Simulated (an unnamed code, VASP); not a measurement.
One calculation of Si3Br, two programs

Contents of INCAR:

```
  ALGO = Normal
  EDIFF = 1E-6
  EDIFFG = -0.04
  ENCUT = 600
  GGA = PE
  IBRION = 2
  ISIF = 3
  ISMEAR = 0
  LASPH = True
  LCHARG = False
  LREAL = False
  LWAVE = False
  NELM = 100
  NSW = 90
  PREC = Accurate
  SIGMA = 0.1
```

KPOINTS

```
k-points
0
Gamma
  4 4 4
```

The input POSCAR:

```
Si3Br
1.0
    0.0000000000      3.6124783600      3.6124783600
    3.6124783600      0.0000000000      3.6124783600
    3.6124783600      3.6124783600      0.0000000000
Si Br
3 1
Direct
    0.2500000000      0.2500000000      0.2500000000
    0.7500000000      0.7500000000      0.7500000000
    0.5000000000      0.5000000000      0.5000000000
    0.0000000000      0.0000000000      0.0000000000
```

Input for the unnamed code:

```yaml
crystal:
  lattice:
    - [0.0, 3.61247836, 3.61247836]
    - [3.61247836, 0.0, 3.61247836]
    - [3.61247836, 3.61247836, 0.0]
  atoms:
    - { symbol: Si, position: [0.25, 0.25, 0.25] }
    - { symbol: Si, position: [0.75, 0.75, 0.75] }
    - { symbol: Si, position: [0.5, 0.5, 0.5] }
    - { symbol: Br, position: [0.0, 0.0, 0.0] }
basis:
  ecutwfc: 420
kpoints:
  mp_grid: { grid: [4, 4, 4] }
hamiltonian:
  xc: pbe
scf:
  occupations: { method: gaussian, width: 0.1 }
  lower_state_search: "off"
output:
  forces: true
  stress: true
  eigenvalues: true
relax:
  adjacent_minimum: "off"
  f_tol: 0.04
  max_steps: 70
  cell: { stress_tol: 0.4 }
```

Alike in both runs: task relaxation of cell and atoms; functional PBE; k mesh 4 × 4 × 4; occupations gaussian, width 0.1 eV; no spin polarisation.

|  | VASP | unnamed code |
| --- | --- | --- |
| version | VASP 6.6.1 | unnamed code |
| potentials or method | VASP PAW PBE potentials, release 64 (Si, Br), cutoff 600 eV | scalar-relativistic, plane waves, PAW |
| valence electrons in the cell | 19 | 19 |

```csv
,VASP,unnamed code,unnamed code less VASP
"gap on the k mesh at the Fermi level, each at its own relaxed structure (eV)",none,none,-
relaxed volume (Å³/atom),17.48,17.58,+0.097
relaxed length of the cell vector where the two differ most in proportion (Å),4.624,4.633,+0.0085
```

A gap of «none» marks a metal or a gap that the smearing closes.

The k mesh is coarse, so the values compare programs but aren't converged. Noted on VASP's run: the volume moved by over 15 %; too few bands were computed for a metal, which may touch its energy and stress.

How long it took:

|  | unnamed code | VASP |
| --- | --- | --- |
| wall time | 3.9 s | not given |
| run on | 1 thread | 1 core |
| processor | Intel Xeon 6975P-C (Granite Rapids) | Intel Xeon 8259CL |
| launch command | `dft run input.yaml --threads 1 --pin off --max-ram 2560MiB --backend cpu --events-out ev --progress --plain --runs-dir out` | `mpirun -np 1 vasp_std > vasp.out` |

Each run was timed once on a shared host, so it is rough. The unnamed code's time covers its whole relaxation, of 5 steps. The unnamed code was a development build.

A closer look at the VASP input:

The output of the VASP run above holds a warning:

```
Your highest band is occupied at some k-points! Unless you are
performing a calculation for an insulator or semiconductor, without
unoccupied bands, you have included TOO FEW BANDS!! Please increase
the parameter NBANDS in file INCAR to ensure that the highest band
is unoccupied at all k-points. It is always recommended to include
a few unoccupied bands to accelerate the convergence of
molecular-dynamics runs (even for insulators or semiconductors),
since the presence of unoccupied bands improves wavefunction
prediction and helps to suppress 'band-crossings'.
```

With 13 bands the highest one wasn't always empty. A run without an empty band can't tell whether further states should be occupied, and if they should, its results are off.

The run was repeated with this line in the INCAR, all else as before:

```
NBANDS = 19
```

The warning no longer appears.

|  | first run | second run |
| --- | --- | --- |
| relaxed volume per atom (Å³) | 17.48 | 17.48 |
| relaxed length of the first cell vector (Å) | 4.624 | 4.624 |

Here the values hardly move, which could only be known by checking.

Both runs used VASP 6.6.1, the later one in a build with local bug fixes.
